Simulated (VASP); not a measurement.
# Si4C (F-43m) in VASP: notebook

Runs on Si4C. Level: PBE. Tasks: single point, relaxation of cell and atoms.

Program: VASP 6.6.1. These are calculated values, not measurements. Logs are shortened: lines on timing, memory, paths and dates and some standing lists are left out, and cuts for length are marked.

### Step 1. The cell of the first run

Symmetry: F-43m, No. 216, cubic system. Conventional cell: a = 6.936 Å, b = 6.936 Å, c = 6.936 Å, α = 90.00°, β = 90.00°, γ = 90.00°. Within 3.2 Å of Si (site symmetry 3m) lie 6 Si at 2.44 to 2.47 Å and 3 C at 2.88 Å. C (site symmetry -43m) has 12 Si at 2.88 Å within 3.8 Å.

### Step 2. Single point, PBE

Contents of INCAR:

```
PREC     = Accurate       # precision mode
ENCUT    = 520            # plane-wave cutoff, eV
EDIFF    = 1E-7           # SCF threshold, eV
ISMEAR   = 0              # smearing method
SIGMA    = 0.1            # smearing width, eV
LREAL    = False          # projectors in reciprocal space
LASPH    = True           # aspherical terms in the spheres
NELM     = 80             # most SCF steps
ALGO     = Normal         # electronic algorithm
ISIF     = 2              # what is computed and relaxed
LWAVE    = False          # write WAVECAR
LCHARG   = False          # write CHGCAR
GGA      = PE             # functional
NBANDS   = 18             # bands
```

Contents of KPOINTS:

```
Automatic mesh
0
Gamma
  4 4 4
```

Contents of POSCAR:

```
Si4C
1.0
    0.0000000000      3.4680599366      3.4680599366
    3.4680599366      0.0000000000      3.4680599366
    3.4680599366      3.4680599366      0.0000000000
Si C
4 1
Direct
    0.3757586217      0.3757586217      0.3757586217
    0.3757586217      0.3757586217      0.8727241349
    0.3757586217      0.8727241349      0.3757586217
    0.8727241349      0.3757586217      0.3757586217
    0.0000000000      0.0000000000      0.0000000000
```

Potentials or basis: VASP PAW PBE potentials, release 64 (Si, C).

Started as:

```sh
> cat potpaw_PBE.64/Si/POTCAR potpaw_PBE.64/C/POTCAR > POTCAR
> mpirun -np 1 vasp_std > vasp.out
```

OUTCAR:

```text
PREC = Accurate
   ENCUT = 520
   EDIFF = 1E-7
   ISMEAR = 0
   LREAL = False
   LASPH = True
   NELM = 80
   ISIF = 2
   GGA = PE

 ion  position               nearest neighbor table
   1  0.376  0.376  0.376-   2 2.44   3 2.44   4 2.44   2 2.47   3 2.47   4 2.47
   2  0.376  0.376  0.873-   1 2.44   3 2.44   4 2.44   1 2.47   3 2.47   4 2.47
   3  0.376  0.873  0.376-   1 2.44   2 2.44   4 2.44   2 2.47   1 2.47   4 2.47
   4  0.873  0.376  0.376-   1 2.44   2 2.44   3 2.44   1 2.47   2 2.47   3 2.47
   5  0.000  0.000  0.000-

  LATTYP: Found a face centered cubic cell.
 ALAT       =     6.9361198732

  Lattice vectors:

 A1 = (   0.0000000000,   3.4680599366,   3.4680599366)
 A2 = (   3.4680599366,   0.0000000000,   3.4680599366)
 A3 = (   3.4680599366,   3.4680599366,   0.0000000000)

Analysis of symmetry for initial positions (statically):
=====================================================================
 Subroutine PRICEL returns:
 Original cell was already a primitive cell.

 Routine SETGRP: Setting up the symmetry group for a
 face centered cubic supercell.

 Subroutine GETGRP returns: Found 24 space group operations
 (whereof 24 operations were pure point group operations)
 out of a pool of 48 trial point group operations.

The static configuration has the point symmetry T_d .

Analysis of symmetry for dynamics (positions and initial velocities):
=====================================================================
 Subroutine PRICEL returns:
 Original cell was already a primitive cell.

 Routine SETGRP: Setting up the symmetry group for a
 face centered cubic supercell.

 Subroutine GETGRP returns: Found 24 space group operations
 (whereof 24 operations were pure point group operations)
 out of a pool of 48 trial point group operations.

The dynamic configuration has the point symmetry T_d .

 Subroutine INISYM returns: Found 24 space group operations
 (whereof 24 operations are pure point group operations),
 and found     1 'primitive' translations

----------------------------------------------------------------------------------------

                                     Primitive cell

  volume of cell :      83.4238

  direct lattice vectors                    reciprocal lattice vectors
     0.000000000  3.468059937  3.468059937    -0.144172825  0.144172825  0.144172825
     3.468059937  0.000000000  3.468059937     0.144172825 -0.144172825  0.144172825
     3.468059937  3.468059937  0.000000000     0.144172825  0.144172825 -0.144172825

  length of vectors
     4.904577397  4.904577397  4.904577397     0.249714659  0.249714659  0.249714659

  position of ions in fractional coordinates (direct lattice)
     0.375758622  0.375758622  0.375758622
     0.375758622  0.375758622  0.872724135
     0.375758622  0.872724135  0.375758622
     0.872724135  0.375758622  0.375758622
     0.000000000  0.000000000  0.000000000

  ion indices of the primitive-cell ions
   primitive index   ion index
                 1           1
                 2           2
                 3           3
                 4           4
                 5           5

----------------------------------------------------------------------------------------

 KPOINTS: Automatic mesh

Automatic generation of k-mesh.
 Grid dimensions read from file:
 generate k-points for:    4    4    4

 Generating k-lattice:

  Cartesian coordinates                     Fractional coordinates (reciprocal lattice)
    -0.036043206  0.036043206  0.036043206     0.250000000  0.000000000  0.000000000
     0.036043206 -0.036043206  0.036043206     0.000000000  0.250000000  0.000000000
     0.036043206  0.036043206 -0.036043206     0.000000000  0.000000000  0.250000000

  Length of vectors
     0.062428665  0.062428665  0.062428665

  Shift w.r.t. Gamma in fractional coordinates (k-lattice)
     0.000000000  0.000000000  0.000000000

 Subroutine IBZKPT returns following result:
 ===========================================

 Found      8 irreducible k-points:

 Following reciprocal coordinates:
            Coordinates               Weight
  0.000000  0.000000  0.000000      1.000000
  0.250000  0.000000  0.000000      8.000000
  0.500000  0.000000  0.000000      4.000000
  0.250000  0.250000  0.000000      6.000000
  0.500000  0.250000  0.000000     24.000000
 -0.250000  0.250000  0.000000     12.000000
  0.500000  0.500000  0.000000      3.000000
 -0.250000  0.500000  0.250000      6.000000
   k-points           NKPTS =      8   k-points in BZ     NKDIM =      8   number of bands    NBANDS=     18
   number of dos      NEDOS =    301   number of ions     NIONS =      5
   total plane-waves  NPLWV =  46656
   dimension x,y,z NGX =    36 NGY =   36 NGZ =   36
   dimension x,y,z NGXF=    72 NGYF=   72 NGZF=   72
   ions per type =               4   1
   NGX,Y,Z   is equivalent  to a cutoff of  12.20, 12.20, 12.20 a.u.
   NGXF,Y,Z  is equivalent  to a cutoff of  24.41, 24.41, 24.41 a.u.
 SYSTEM =  unknown system
   PREC   = accura    normal or accurate (medium, high low for compatibility)
   ISTART =      0    job   : 0-new  1-cont  2-samecut
   ICHARG =      2    charge: 1-file 2-atom 10-const
   ISPIN  =      1    spin polarized calculation?
   LNONCOLLINEAR =      F non collinear calculations
   LSORBIT =      F    spin-orbit coupling
   LASPH  =      T    aspherical Exc in radial PAW
   ENCUT  =  520.0 eV  38.22 Ry    6.18 a.u.   9.12  9.12  9.12*2*pi/ulx,y,z
   NELM   =     80;   NELMIN=  2; NELMDL= -5     # of ELM steps
   EDIFF  = 0.1E-06   stopping-criterion for ELM
   LREAL  =      F    real-space projection
   EDIFFG = 0.1E-05   stopping-criterion for IOM
   NSW    =      0    number of steps for IOM
   IBRION =     -1    ionic relax: 0-MD 1-quasi-New 2-CG
   NFREE  =      0    steps in history (QN), initial steepest desc. (CG)
   ISIF   =      2    stress and relaxation
   ISYM   =      2    0-nonsym 1-usesym 2-fastsym
   POTIM  = 0.5000    time-step for ionic-motion
   TEBEG  =    0.0;   TEEND  =   0.0 temperature during run
   PSTRESS=    0.0 pullay stress
   NELECT =      20.0000    total number of electrons
   NUPDOWN=      -1.0000    fix difference up-down
   EMIN   =  10.00;   EMAX   =-10.00  energy-range for DOS
   EFERMI =   0.00;   METHOD = LEGACY
   ISMEAR =     0;   SIGMA  =   0.10  broadening in eV -4-tet -1-fermi 0-gaus
   EFERMI_NEDOS =   21; number of points for ismear=-14 and -15
   IALGO  =     38    algorithm
   IMIX   =      4    mixing-type and parameters
     AMIX     =   0.40;   BMIX     =  1.00
     AMIX_MAG =   1.60;   BMIX_MAG =  1.00
  volume/ion in A,a.u.               =      16.68       112.59
  Fermi-wavevector in a.u.,A,eV,Ry     =   1.017001  1.921854 14.072396  1.034292
  Thomas-Fermi vector in A             =   2.150377
   LORBIT       =      0    0 simple, 1 ext, 2 COOP (PROOUT), +10 PAW based schemes
   GGA     = PE    functional components
   LHFCALC =     F    Hartree Fock is set to
   AEXX    =    0.0000 exact exchange contribution
   IVDW    =     0    specifies the selected vdW correction
   LEPSILON=     F    determine dielectric tensor
   LRPA    =     F    only Hartree local field effects (RPA)
 non-spin polarized calculation
 Gauss-broadening in eV      SIGMA  =   0.10
  energy-cutoff  :      520.00
  volume of cell :       83.42
 maximum number of plane-waves:      2272
   NGX = 19   NGY = 19   NGZ = 19

 number of electron      20.0000001 magnetization

 Free energy of the ion-electron system (eV)
  ---------------------------------------------------
  ext. energy  EPLUGINS =         0.00000000
  ---------------------------------------------------
  free energy    TOTEN  =       -23.14576356 eV

  energy without entropy =      -23.14121775  energy(sigma->0) =      -23.14349065

 E-fermi :   6.5133     XC(G=0):  -9.9742

 val. band max:        6.4515589399   @ k =   0.5000   0.5000   0.0000
 cond. band min:       6.6618177498   @ k =   0.5000   0.0000   0.0000
 fundamental gap:      0.2102588099
 Fermi energy:         6.5133412273

 k-point     1 :       0.0000    0.0000    0.0000
  band No.  band energies     occupation
      1      -7.1829      2.00000
      2      -1.8868      2.00000
      3      -0.5857      2.00000
      4       1.9046      2.00000
      5       1.9046      2.00000
      6       1.9046      2.00000
[... 10 lines left out ...]
     17      13.7487      0.00000
     18      13.7487      0.00000

 k-point     2 :       0.2500    0.0000    0.0000
  band No.  band energies     occupation
      1      -6.7186      2.00000
      2      -2.8646      2.00000
      3      -1.5536      2.00000
      4       1.1829      2.00000
      5       1.1829      2.00000
      6       1.5691      2.00000
[... 10 lines left out ...]
     17      11.9928      0.00000
     18      11.9928      0.00000

 k-point     3 :       0.5000    0.0000    0.0000
  band No.  band energies     occupation
      1      -5.8150      2.00000
      2      -4.4246      2.00000
      3      -1.9114      2.00000
      4       0.8975      2.00000
      5       0.8975      2.00000
      6       1.9195      2.00000
[... 10 lines left out ...]
     17      10.5232      0.00000
     18      11.7117      0.00000

 k-point     4 :       0.2500    0.2500    0.0000
  band No.  band energies     occupation
      1      -6.5556      2.00000
      2      -2.6586      2.00000
      3      -2.1480      2.00000
      4       0.2571      2.00000
      5       0.2571      2.00000
      6       2.5357      2.00000
[... 10 lines left out ...]
     17      12.3095      0.00000
     18      12.6098      0.00000

 k-point     5 :       0.5000    0.2500    0.0000
  band No.  band energies     occupation
      1      -5.5964      2.00000
      2      -4.0384      2.00000
      3      -2.9409      2.00000
      4       0.0663      2.00000
      5       0.2407      2.00000
      6       2.5546      2.00000
[... 10 lines left out ...]
     17      11.7644      0.00000
     18      12.9153      0.00000

 k-point     6 :      -0.2500    0.2500    0.0000
  band No.  band energies     occupation
      1      -5.9920      2.00000
      2      -3.6007      2.00000
      3      -2.8111      2.00000
      4       0.5576      2.00000
      5       0.7549      2.00000
      6       1.9006      2.00000
[... 10 lines left out ...]
     17      12.0993      0.00000
     18      12.1829      0.00000

 k-point     7 :       0.5000    0.5000    0.0000
  band No.  band energies     occupation
      1      -4.8922      2.00000
      2      -4.6632      2.00000
      3      -2.9763      2.00000
      4      -0.3893      2.00000
      5      -0.3893      2.00000
      6       1.8562      2.00000
[... 10 lines left out ...]
     17      11.4127      0.00000
     18      11.4127      0.00000

 k-point     8 :      -0.2500    0.5000    0.2500
  band No.  band energies     occupation
      1      -4.6588      2.00000
      2      -4.6365      2.00000
      3      -3.6282      2.00000
      4      -0.7660      2.00000
      5       1.2057      2.00000
      6       2.4474      2.00000
[... 10 lines left out ...]
     17      12.2651      0.00000
     18      13.0030      0.00000

------------------------ aborting loop because EDIFF is reached ----------------------------------------

  FORCE on cell =-STRESS in cart. coord.  units (eV):
  Direction    XX          YY          ZZ          XY          YZ          ZX
  --------------------------------------------------------------------------------------
  -------------------------------------------------------------------------------------
  Total        0.0290032      0.0290032      0.0290032      0.0000000      0.0000000      0.0000000
  in kB        0.5570141      0.5570141      0.5570141      0.0000000      0.0000000      0.0000000
  external PRESSURE =       0.5570141 kB  Pullay stress =       0.0000000 kB

 VOLUME and BASIS-vectors are now :
 -----------------------------------------------------------------------------
  energy-cutoff  :      520.00
  volume of cell :       83.42
      direct lattice vectors                 reciprocal lattice vectors
     0.000000000  3.468059937  3.468059937    -0.144172825  0.144172825  0.144172825
     3.468059937  0.000000000  3.468059937     0.144172825 -0.144172825  0.144172825
     3.468059937  3.468059937  0.000000000     0.144172825  0.144172825 -0.144172825

 POSITION                                       TOTAL-FORCE (eV/Angst)
 -----------------------------------------------------------------------------------
      2.60631      2.60631      2.60631        -0.005164     -0.005164     -0.005164
      4.32981      4.32981      2.60631         0.005164      0.005164     -0.005164
      4.32981      2.60631      4.32981         0.005164     -0.005164      0.005164
      2.60631      4.32981      4.32981        -0.005164      0.005164      0.005164
      0.00000      0.00000      0.00000         0.000000      0.000000     -0.000000
 -----------------------------------------------------------------------------------
    total drift:                               -0.000000     -0.000000     -0.000000

  FREE ENERGIE OF THE ION-ELECTRON SYSTEM (eV)
  ---------------------------------------------------
  free  energy   TOTEN  =       -23.1457635559 eV

  energy  without entropy=      -23.1412177452  energy(sigma->0) =      -23.14349065
```

It took 37 s on 1 thread of AMD EPYC 7R13, shared host; peak memory 0.16 GiB.

Results:

| Item | Value |
| --- | --- |
| Free energy | -23.1458 eV |
| Pressure | 0.1 GPa |
| Largest force | 0.009 eV/Å |
| Band gap on the k mesh | zero (band 10 reaches 7.21 eV, above the bottom of band 11 at 5.33 eV) |

Forces on the atoms (eV/Å):
```
Si  -0.005 -0.005 -0.005
Si   0.005  0.005 -0.005
Si   0.005 -0.005  0.005
Si  -0.005  0.005  0.005
C    0.000  0.000  0.000
```

Caveat: the k points lie up to 0.39 Å⁻¹ apart.

### Step 3. Relaxation of cell and atoms, PBE

This run uses another cell than the first one, of 14.46 Å³/atom, 0.867 times its volume.

Contents of INCAR:

```
SYSTEM = Si4C
PREC = Accurate
ENCUT = 600
EDIFF = 1E-7
ISMEAR = 0
SIGMA = 0.1
LREAL = .False.
LASPH = .True.
NELM = 80
ALGO = Normal
ISIF = 3
LWAVE = .False.
LCHARG = .False.
GGA = PE
IBRION = 2
NSW = 90
EDIFFG = -0.04
```

Contents of KPOINTS:

```
Automatic mesh
0
Gamma
  4 4 4
  0 0 0
```

Contents of POSCAR:

```
Si4C
1.0
    0.0000000000      3.3063917500      3.3063917500
    3.3063917500      0.0000000000      3.3063917500
    3.3063917500      3.3063917500      0.0000000000
Si C
4 1
Direct
    0.3734302600      0.3734302600      0.3734302600
    0.3734302600      0.3734302600      0.8797092300
    0.3734302600      0.8797092300      0.3734302600
    0.8797092300      0.3734302600      0.3734302600
    0.0000000000      0.0000000000      0.0000000000
```

Potentials or basis: VASP PAW PBE potentials, release 64 (Si, C).

Started as:

```sh
> cat potpaw_PBE.64/Si/POTCAR potpaw_PBE.64/C/POTCAR > POTCAR
> mpirun -np 1 vasp_std > vasp.out
```

OUTCAR:

```text
SYSTEM = Si4C
   PREC = Accurate
   ENCUT = 600
   EDIFF = 1E-7
   ISMEAR = 0
   LREAL = .False.
   LASPH = .True.
   NELM = 80
   ISIF = 3
   GGA = PE
   IBRION = 2
   NSW = 90
   EDIFFG = -0.04

 ion  position               nearest neighbor table
   1  0.373  0.373  0.373-   2 2.31   3 2.31   4 2.31   4 2.37   3 2.37   2 2.37
   2  0.373  0.373  0.880-   1 2.31   3 2.31   4 2.31   3 2.37   4 2.37   1 2.37
   3  0.373  0.880  0.373-   1 2.31   2 2.31   4 2.31   4 2.37   2 2.37   1 2.37
   4  0.880  0.373  0.373-   1 2.31   2 2.31   3 2.31   3 2.37   2 2.37   1 2.37
   5  0.000  0.000  0.000-

  LATTYP: Found a face centered cubic cell.
 ALAT       =     6.6127835000

  Lattice vectors:

 A1 = (   0.0000000000,   3.3063917500,   3.3063917500)
 A2 = (   3.3063917500,   0.0000000000,   3.3063917500)
 A3 = (   3.3063917500,   3.3063917500,   0.0000000000)

Analysis of symmetry for initial positions (statically):
[... 261 lines left out ...]
      9       2.5998      2.00000
     10       5.7410      2.00000
     11       5.7410      2.00000
     12       6.3717      1.99997
     13       6.3717      1.99997
     14       6.3717      1.99997
[... 194 lines left out ...]
--------------------------------------- Ionic step        5  -------------------------------------------

 number of electron      20.0000001 magnetization

 Free energy of the ion-electron system (eV)
  ---------------------------------------------------
  ext. energy  EPLUGINS =         0.00000000
  ---------------------------------------------------
  free energy    TOTEN  =       -23.14416655 eV

  energy without entropy =      -23.13964339  energy(sigma->0) =      -23.14190497

 E-fermi :   6.4785     XC(G=0):  -9.9615

 val. band max:        6.4164549767   @ k =   0.5000   0.5000   0.0000
 cond. band min:       6.6282492700   @ k =   0.5000   0.0000   0.0000
 fundamental gap:      0.2117942933
 Fermi energy:         6.4784501119

 k-point     1 :       0.0000    0.0000    0.0000
  band No.  band energies     occupation
      1      -7.1910      2.00000
      2      -1.9173      2.00000
      3      -0.6023      2.00000
      4       1.8703      2.00000
      5       1.8703      2.00000
      6       1.8703      2.00000
      7       2.3297      2.00000
      8       2.3297      2.00000
      9       2.3297      2.00000
     10       5.5481      2.00000
     11       5.5481      2.00000
     12       6.2307      1.99954
     13       6.2307      1.99954
     14       6.2307      1.99954
[... 149 lines left out ...]
  FREE ENERGIE OF THE ION-ELECTRON SYSTEM (eV)
  ---------------------------------------------------
  free  energy   TOTEN  =       -23.1441665529 eV

  energy  without entropy=      -23.1396433860  energy(sigma->0) =      -23.14190497

 reached required accuracy - stopping structural energy minimisation
```

CONTCAR:

```text
Si4C
   1.00000000000000
     0.0000000000000000    3.4717590505405549    3.4717590505405549
     3.4717590505405549    0.0000000000000000    3.4717590505405549
     3.4717590505405549    3.4717590505405549   -0.0000000000000000
  Si              C
     4     1
Direct
     0.3758107262156329    0.3758107262156329    0.3758107262156329
     0.3758107262156329    0.3758107262156329    0.8725678313531022
     0.3758107262156329    0.8725678313531022    0.3758107262156329
     0.8725678313531022    0.3758107262156329    0.3758107262156329
     0.0000000000000000    0.0000000000000000    0.0000000000000000

  0.00000000E+00  0.00000000E+00  0.00000000E+00
  0.00000000E+00  0.00000000E+00  0.00000000E+00
  0.00000000E+00  0.00000000E+00  0.00000000E+00
  0.00000000E+00  0.00000000E+00  0.00000000E+00
  0.00000000E+00  0.00000000E+00  0.00000000E+00
```

Wall time 2.4 min (1 thread of AMD EPYC 7R13, shared host); peak memory 0.2 GiB.

What came out:

| Property | Result |
| --- | --- |
| Free energy | -23.1442 eV |
| Relaxed volume | 16.74 Å³/atom |
| Relaxed cell | a = 4.910 Å, b = 4.910 Å, c = 4.910 Å, α = 60.00°, β = 60.00°, γ = 60.00° |
| Space group after relaxing (to 0.05 Å) | F-43m (No. 216) |
| Energy gained by relaxing | 114.3 meV/atom |
| Ionic steps | 5 |
| Pressure after relaxing | -0.2 GPa |
| Largest force after relaxing | 0.031 eV/Å |

Forces on the atoms (eV/Å):
```
Si  -0.018 -0.018 -0.018
Si   0.018  0.018 -0.018
Si   0.018 -0.018  0.018
Si  -0.018  0.018  0.018
C    0.000  0.000  0.000
```

The path:
| step | energy change (eV) | largest force (eV/Å) | pressure (GPa) | volume (Å³) |
| --- | --- | --- | --- | --- |
| 1 | 0.0000 | 1.4305 | 16.51 | 72.29 |
| 2 | -0.3687 | 1.3108 | -4.00 | 89.02 |
| 3 | -0.5426 | 0.6413 | 1.63 | 82.00 |
| 4 | -0.5633 | 0.2672 | -1.06 | 84.63 |
| 5 | -0.5715 | 0.0308 | -0.20 | 83.69 |

Final structure:
```xyz
5
Lattice="0.0000 3.4718 3.4718 3.4718 0.0000 3.4718 3.4718 3.4718 0.0000" Properties=species:S:1:pos:R:3 pbc="T T T"
Si    2.6094    2.6094    2.6094
Si    4.3341    4.3341    2.6094
Si    4.3341    2.6094    4.3341
Si    2.6094    4.3341    4.3341
C     0.0000    0.0000    0.0000
```

Caveat: the k points lie up to 0.39 Å⁻¹ apart in the final cell; the volume moved by over 15 % at a fixed basis, so the end points are rough; the bands computed are all filled at some k points, so no gap is given.

The «fundamental gap» in VASP's log is the distance between the sampled levels on either side of the Fermi energy, which even a metal has on a finite mesh.

A closer look at the VASP input:

There is a warning in the output of one of the VASP runs behind these results (Si4C, PBE, 4×4×4 mesh):

```
Your highest band is occupied at some k-points! Unless you are
performing a calculation for an insulator or semiconductor, without
unoccupied bands, you have included TOO FEW BANDS!! Please increase
the parameter NBANDS in file INCAR to ensure that the highest band
is unoccupied at all k-points. It is always recommended to include
a few unoccupied bands to accelerate the convergence of
molecular-dynamics runs (even for insulators or semiconductors),
since the presence of unoccupied bands improves wavefunction
prediction and helps to suppress 'band-crossings'.
```

With 14 bands the highest one wasn't always empty. A run without an empty band can't tell whether further states should be occupied, and if they should, its results are off.

So the calculation was run again with this line in the INCAR, all else as before:

```
NBANDS = 20
```

The warning no longer appears.

|  | first run | second run |
| --- | --- | --- |
| energy per atom, σ → 0 (eV) | -4.6284 | -4.6284 |
| relaxed volume per atom (Å³) | 16.74 | 16.74 |
| relaxed length of the first cell vector (Å) | 4.910 | 4.910 |

Here the values hardly move, which could only be known by checking.

Both runs used VASP 6.6.1, the later one in a build with local bug fixes. The second took 68 s on one core of an Intel Xeon Platinum 8375C, on a shared host.
